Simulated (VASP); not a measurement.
# AlP5 (P-6m2) in VASP: notebook, part 2 of 2

VASP 6.6.1.

## (4) Single point, PBE

This run uses another cell than the first one, of 15.55 Å³/atom.

INCAR reads:

```
SYSTEM = AlP5
ALGO     = Normal         ! electronic algorithm
EDIFF    = 1E-7           ! SCF threshold, eV
ENCUT    = 520            ! plane-wave cutoff, eV
GGA      = PE             ! functional
ISIF     = 2              ! what is computed and relaxed
ISMEAR   = 0              ! smearing method
LASPH    = .True.         ! aspherical terms in the spheres
LCHARG   = .False.        ! write CHGCAR
LREAL    = .False.        ! projectors in reciprocal space
LWAVE    = .False.        ! write WAVECAR
NBANDS   = 23             ! bands
NELM     = 60             ! most SCF steps
PREC     = Accurate       ! precision mode
SIGMA    = 0.1            ! smearing width, eV
```

KPOINTS reads:

```
k-points
0
Gamma
  18 18 4
  0 0 0
```

POSCAR reads:

```
AlP5
1.0
    3.3183095656      0.0000000000      0.0000000000
   -1.6591547828      2.8737403814      0.0000000000
    0.0000000000      0.0000000000      9.7814681927
Al P
1 5
Direct
    0.0000000000      0.0000000000      0.0000000000
    0.3333333333      0.6666666667      0.8278465032
    0.0000000000      0.0000000000      0.6675664601
    0.3333333333      0.6666666667      0.5000000000
    0.0000000000      0.0000000000      0.3324335399
    0.3333333333      0.6666666667      0.1721534968
```

Potentials or basis: VASP PAW PBE potentials, release 64 (Al, P).

Run with:

```sh
> cat potpaw_PBE.64/Al/POTCAR potpaw_PBE.64/P/POTCAR > POTCAR
> mpirun -np 1 vasp_std > vasp.out
```

OUTCAR:

```text
SYSTEM = AlP5
   EDIFF = 1E-7
   ENCUT = 520
   GGA = PE
   ISIF = 2
   ISMEAR = 0
   LASPH = .True.
   LREAL = .False.
   NELM = 60
   PREC = Accurate

 ion  position               nearest neighbor table
   1  0.000  0.000  0.000-   2 2.55   6 2.55   2 2.55   6 2.55   2 2.55   6 2.55
   2  0.333  0.667  0.828-   3 2.48   3 2.48   3 2.48   1 2.55   1 2.55   1 2.55
   3  0.000  0.000  0.668-   2 2.48   2 2.48   2 2.48   4 2.52   4 2.52   4 2.52
   4  0.333  0.667  0.500-   3 2.52   5 2.52   3 2.52   5 2.52   3 2.52   5 2.52
   5  0.000  0.000  0.332-   6 2.48   6 2.48   6 2.48   4 2.52   4 2.52   4 2.52
   6  0.333  0.667  0.172-   5 2.48   5 2.48   5 2.48   1 2.55   1 2.55   1 2.55

  LATTYP: Found a hexagonal cell.
 ALAT       =     3.3183095656
 C/A-ratio  =     2.9477262441

  Lattice vectors:

 A1 = (   3.3183095656,   0.0000000000,   0.0000000000)
 A2 = (  -1.6591547828,   2.8737403814,   0.0000000000)
 A3 = (   0.0000000000,   0.0000000000,   9.7814681927)

Analysis of symmetry for initial positions (statically):
=====================================================================
 Subroutine PRICEL returns:
 Original cell was already a primitive cell.

 Routine SETGRP: Setting up the symmetry group for a
 hexagonal supercell.

 Subroutine GETGRP returns: Found 12 space group operations
 (whereof 12 operations were pure point group operations)
 out of a pool of 24 trial point group operations.

The static configuration has the point symmetry D_3h.

Analysis of symmetry for dynamics (positions and initial velocities):
=====================================================================
 Subroutine PRICEL returns:
 Original cell was already a primitive cell.

 Routine SETGRP: Setting up the symmetry group for a
 hexagonal supercell.

 Subroutine GETGRP returns: Found 12 space group operations
[... 132 lines left out ...]
  volume/ion in A,a.u.               =      15.55       104.91
  Fermi-wavevector in a.u.,A,eV,Ry     =   1.096153  2.071430 16.348112  1.201552
  Thomas-Fermi vector in A             =   2.232490
   LORBIT       =      0    0 simple, 1 ext, 2 COOP (PROOUT), +10 PAW based schemes
   GGA     = PE    functional components
   LHFCALC =     F    Hartree Fock is set to
   AEXX    =    0.0000 exact exchange contribution
   IVDW    =     0    specifies the selected vdW correction
   LEPSILON=     F    determine dielectric tensor
   LRPA    =     F    only Hartree local field effects (RPA)
 non-spin polarized calculation
 Gauss-broadening in eV      SIGMA  =   0.10
  energy-cutoff  :      520.00
  volume of cell :       93.28
 maximum number of plane-waves:      2538
 NGX is ok and might be reduce to    28

 number of electron      28.0000000 magnetization

 Free energy of the ion-electron system (eV)
  ---------------------------------------------------
  ext. energy  EPLUGINS =         0.00000000
  ---------------------------------------------------
  free energy    TOTEN  =       -29.11334633 eV

  energy without entropy =      -29.10205005  energy(sigma->0) =      -29.10769819

 E-fermi :   8.7554     XC(G=0): -10.8941

 val. band max:        8.7513901653   @ k =   0.2222   0.1667   0.2500
 cond. band min:       8.7566395593   @ k =   0.3889   0.1111   0.2500
 fundamental gap:      0.0052493940
 Fermi energy:         8.7553612157

 k-point     1 :       0.0000    0.0000    0.0000
  band No.  band energies     occupation
      1      -7.0245      2.00000
      2      -5.8684      2.00000
      3      -4.4626      2.00000
      4      -1.0779      2.00000
      5      -0.0997      2.00000
      6       5.4181      2.00000
[... 613 lines left out ...]
     22      13.6129      0.00000
     23      15.0330      0.00000

 [... further k-points ...]

------------------------ aborting loop because EDIFF is reached ----------------------------------------

  FORCE on cell =-STRESS in cart. coord.  units (eV):
  Direction    XX          YY          ZZ          XY          YZ          ZX
  --------------------------------------------------------------------------------------
  -------------------------------------------------------------------------------------
  Total       -0.1081002     -0.1081002     -0.1175603      0.0000000     -0.0000000      0.0000000
  in kB       -1.8568153     -1.8568153     -2.0193089      0.0000000     -0.0000000      0.0000000
  external PRESSURE =      -1.9109798 kB  Pullay stress =       0.0000000 kB

 VOLUME and BASIS-vectors are now :
 -----------------------------------------------------------------------------
  energy-cutoff  :      520.00
  volume of cell :       93.28
      direct lattice vectors                 reciprocal lattice vectors
     3.318309566  0.000000000  0.000000000     0.301358261  0.173989273  0.000000000
    -1.659154783  2.873740381  0.000000000     0.000000000  0.347978546  0.000000000
     0.000000000  0.000000000  9.781468193     0.000000000  0.000000000  0.102234141

 POSITION                                       TOTAL-FORCE (eV/Angst)
 -----------------------------------------------------------------------------------
      0.00000      0.00000      0.00000        -0.000000      0.000000      0.000000
     -0.00000      1.91583      8.09755         0.000000     -0.000000     -0.010434
      0.00000      0.00000      6.52978         0.000000     -0.000000      0.005783
     -0.00000      1.91583      4.89073        -0.000000     -0.000000      0.000000
      0.00000      0.00000      3.25169         0.000000      0.000000     -0.005783
     -0.00000      1.91583      1.68391        -0.000000     -0.000000      0.010434
 -----------------------------------------------------------------------------------
    total drift:                               -0.000000      0.000000     -0.000000

  FREE ENERGIE OF THE ION-ELECTRON SYSTEM (eV)
  ---------------------------------------------------
  free  energy   TOTEN  =       -29.1133463275 eV

  energy  without entropy=      -29.1020500490  energy(sigma->0) =      -29.10769819
```

stdout:

```text
POSCAR found type information on POSCAR AlP
 POSCAR found :  2 types and       6 ions
 scaLAPACK will be used
 LDA part: xc-table for (Slater+PW92), standard interpolation
 POSCAR, INCAR and KPOINTS ok, starting setup
 FFT: planning ... GRIDC
 FFT: planning ... GRID_SOFT
 FFT: planning ... GRID
 WAVECAR not read
 entering main loop
```

Wall time 5.7 min (1 thread of Intel Xeon 6975P-C (Granite Rapids), shared host); peak memory 0.34 GiB.

What came out:

```
Free energy            : -29.1133 eV
Pressure               : -0.2 GPa
Largest force          : 0.010 eV/Å
Band gap on the k mesh : zero (bands 14 and 15 overlap by 3.02 eV)
```

Forces on the atoms (eV/Å):
```
Al   0.000  0.000  0.000
P    0.000  0.000 -0.010
P    0.000  0.000  0.006
P    0.000  0.000  0.000
P    0.000  0.000 -0.006
P    0.000  0.000  0.010
```

Levels at points of the mesh, in eV from the Fermi level:
```
           k point  band 10  band 11  band 12  band 13  band 14  band 15  band 16  band 17  band 18  band 19
(0.00, 0.00, 0.00)    -0.61    -0.61     0.65     0.65     1.57     2.17     2.17     2.26     2.26     2.46
(0.50, 0.00, 0.00)    -3.74    -3.47    -2.72    -1.28    -0.72    -0.70     0.84     1.67     2.04     2.13
(0.00, 0.00, 0.50)    -0.79    -0.33     0.64     1.07     1.07     1.79     1.79     2.29     2.29     3.47
(0.50, 0.00, 0.50)    -3.63    -2.93    -2.80    -1.23    -0.83    -0.76     0.19     0.64     0.73     2.91
```

## (5) The runs side by side

| task | cell | k mesh | cutoff (eV) | pressure (GPa) | relaxed volume (Å³/atom) | largest force (eV/Å) |
| --- | --- | --- | --- | --- | --- | --- |
| relaxation of cell and atoms | relaxed from a = 3.238, b = 3.238, c = 15.676 Å, angles 90.0, 90.0, 120.0°, 6 atoms, atomic positions A | 6 × 6 × 1 | 600 | -0.2 | 14.77 | 0.04 |
| relaxation of cell and atoms | relaxed from a = 2.729, b = 2.729, c = 13.687 Å, angles 90.0, 90.0, 120.0°, 6 atoms, atomic positions B | 6 × 6 × 2 | 600 | 0.2 | 14.77 | 0.04 |
| single point | a = 3.318, b = 3.318, c = 9.781 Å, angles 90.0, 90.0, 120.0°, 6 atoms, atomic positions C | 18 × 18 × 4 | 520 | -0.2 | - | 0.01 |

Alike in all rows: level PBE; potentials or basis VASP PAW PBE potentials, release 64 (Al, P); no spin polarisation; smearing gaussian 0.1 eV.

Caveats: some runs use coarse meshes; the highest band isn't always empty, so the run may have too few bands (at least some runs); the volume moved by over 15 % at a fixed basis, so the end points are rough (at least some runs).

Absolute energies hang on the potentials; compare differences alone.

The «fundamental gap» in VASP's log is the distance between the sampled levels on either side of the Fermi energy, which even a metal has on a finite mesh.

A closer look at the VASP input:

The output of some of the VASP runs behind these results holds a warning:

```
Your highest band is occupied at some k-points! Unless you are
performing a calculation for an insulator or semiconductor, without
unoccupied bands, you have included TOO FEW BANDS!! Please increase
the parameter NBANDS in file INCAR to ensure that the highest band
is unoccupied at all k-points. It is always recommended to include
a few unoccupied bands to accelerate the convergence of
molecular-dynamics runs (even for insulators or semiconductors),
since the presence of unoccupied bands improves wavefunction
prediction and helps to suppress 'band-crossings'.
```

With so few bands the highest one wasn't always empty. A run without an empty band can't tell whether further states should be occupied, and if they should, its results are off.

Each run in the table below was done again with the change shown and all else as before. The warning no longer appears. No other runs are compared here.

| run | change | quantity | first run | second run |
| --- | --- | --- | --- | --- |
| AlP5, PBE, 6×6×1 mesh; its input isn't in this part, but step 5 uses its results | NBANDS default → 26 | relaxed volume per atom (Å³) | 14.77 | 14.62 |
| AlP5, PBE, 6×6×2 mesh; its input isn't in this part, but step 5 uses its results | NBANDS default → 26 | relaxed volume per atom (Å³) | 14.77 | 14.75 |

As far as this setting goes, the second runs' values are the better ones. But at least one second run ends far from its input cell, whose plane waves it kept, so it should be relaxed again from there. The other settings and the input cells are as before, and weren't tested. What the text above works out from the first values needs another look.

All runs used VASP 6.6.1, the later ones in a build with local bug fixes. The second runs took 256 s to 8.7 min each on one core of an Intel Xeon, on a shared host.
